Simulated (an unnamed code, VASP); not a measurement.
## Two plane-wave programs on Si3B

Contents of INCAR:

```
SYSTEM = Si3B
  PREC = Accurate
  ENCUT = 600
  EDIFF = 1E-6
  ISMEAR = 0
  SIGMA = 0.1
  LREAL = .False.
  LASPH = .True.
  NELM = 80
  ALGO = Normal
  ISIF = 3
  LWAVE = .False.
  LCHARG = .False.
  GGA = PE
  IBRION = 2
  NSW = 90
  EDIFFG = -0.04
```

KPOINTS

```
regular mesh
0
Gamma
  6 6 6
  0 0 0
```

Contents of POSCAR:

```
Si3B
1.0
    0.0000000000      3.0336152400      3.0336152400
    3.0336152400      0.0000000000      3.0336152400
    3.0336152400      3.0336152400      0.0000000000
Si B
3 1
Direct
    0.2500000000      0.2500000000      0.2500000000
    0.7500000000      0.7500000000      0.7500000000
    0.5000000000      0.5000000000      0.5000000000
    0.0000000000      0.0000000000      0.0000000000
```

Input for the unnamed code:

```yaml
crystal:
  lattice:
    - [0.0, 3.03361524, 3.03361524]
    - [3.03361524, 0.0, 3.03361524]
    - [3.03361524, 3.03361524, 0.0]
  atoms:
    - { symbol: Si, position: [0.25, 0.25, 0.25] }
    - { symbol: Si, position: [0.75, 0.75, 0.75] }
    - { symbol: Si, position: [0.5, 0.5, 0.5] }
    - { symbol: B, position: [0.0, 0.0, 0.0] }
basis:
  ecutwfc: 420
kpoints:
  mp_grid: { grid: [6, 6, 6] }
hamiltonian:
  xc: pbe
scf:
  occupations: { method: gaussian, width: 0.1 }
  lower_state_search: "off"
output:
  forces: true
  stress: true
  eigenvalues: true
relax:
  adjacent_minimum: "off"
  f_tol: 0.04
  max_steps: 70
  cell: { stress_tol: 0.4 }
```

Change from the starting cell: species swapped into the Ta3Ru type (Fm-3m, No. 225).

Alike in both runs: task relaxation of cell and atoms; functional PBE; k mesh 6 × 6 × 6; occupations gaussian, width 0.1 eV; no spin polarisation.

|  | VASP | unnamed code |
| --- | --- | --- |
| version | VASP 6.6.1 | unnamed code |
| potentials or method | VASP PAW PBE potentials, release 64 (Si, B) | scalar-relativistic, plane waves, PAW |
| plane-wave cutoff (eV) | 600 | 420 |
| valence electrons in the cell | 15 | 15 |

The unnamed code gave:

| Quantity | Value |
| --- | --- |
| gap on the k mesh at the Fermi level, each at its own relaxed structure (eV) | none |
| relaxed volume (Å³/atom) | 12.66 |
| relaxed cell length with the largest relative difference (Å) | 4.153 |
| energy change over the relaxation (meV/atom) | -42 |

Q: Estimate VASP's values.

A: gap on the k mesh at the Fermi level, each at its own relaxed structure (eV): none; relaxed volume (Å³/atom): 12.62; relaxed cell length with the largest relative difference (Å): 4.148; energy change over the relaxation (meV/atom): -43.

A gap of «none» marks a metal or a gap that the smearing closes.

Caveats: the bands computed are all filled at some k points, so no gap is given.

Cost of the runs:

- unnamed code: 5 s of wall time on 1 thread of an Intel Xeon at 2.7 GHz, started by `dft run input.yaml --threads 1 --pin off --max-ram 2560MiB --backend cpu --events-out ev --progress --plain --runs-dir out`.

Each time is that of a single run on a shared host, so it is rough. The unnamed code's time covers its whole relaxation, of 3 steps. The unnamed code was a development build.

Follow-up:

The output of the VASP run above holds a warning:

```
Your highest band is occupied at some k-points! Unless you are
performing a calculation for an insulator or semiconductor, without
unoccupied bands, you have included TOO FEW BANDS!! Please increase
the parameter NBANDS in file INCAR to ensure that the highest band
is unoccupied at all k-points. It is always recommended to include
a few unoccupied bands to accelerate the convergence of
molecular-dynamics runs (even for insulators or semiconductors),
since the presence of unoccupied bands improves wavefunction
prediction and helps to suppress 'band-crossings'.
```

With 11 bands the highest one wasn't always empty. A run without an empty band can't tell whether further states should be occupied, and if they should, its results are off.

The run was repeated with this line in the INCAR, and nothing else changed:

```
NBANDS = 17
```

The warning no longer appears.

|  | first run | second run |
| --- | --- | --- |
| relaxed volume per atom (Å³) | 12.62 | 12.62 |
| relaxed length of the first cell vector (Å) | 4.148 | 4.148 |

Here the values hardly move, which could only be known by checking.

Both runs used VASP 6.6.1, the later one in a build with local bug fixes.
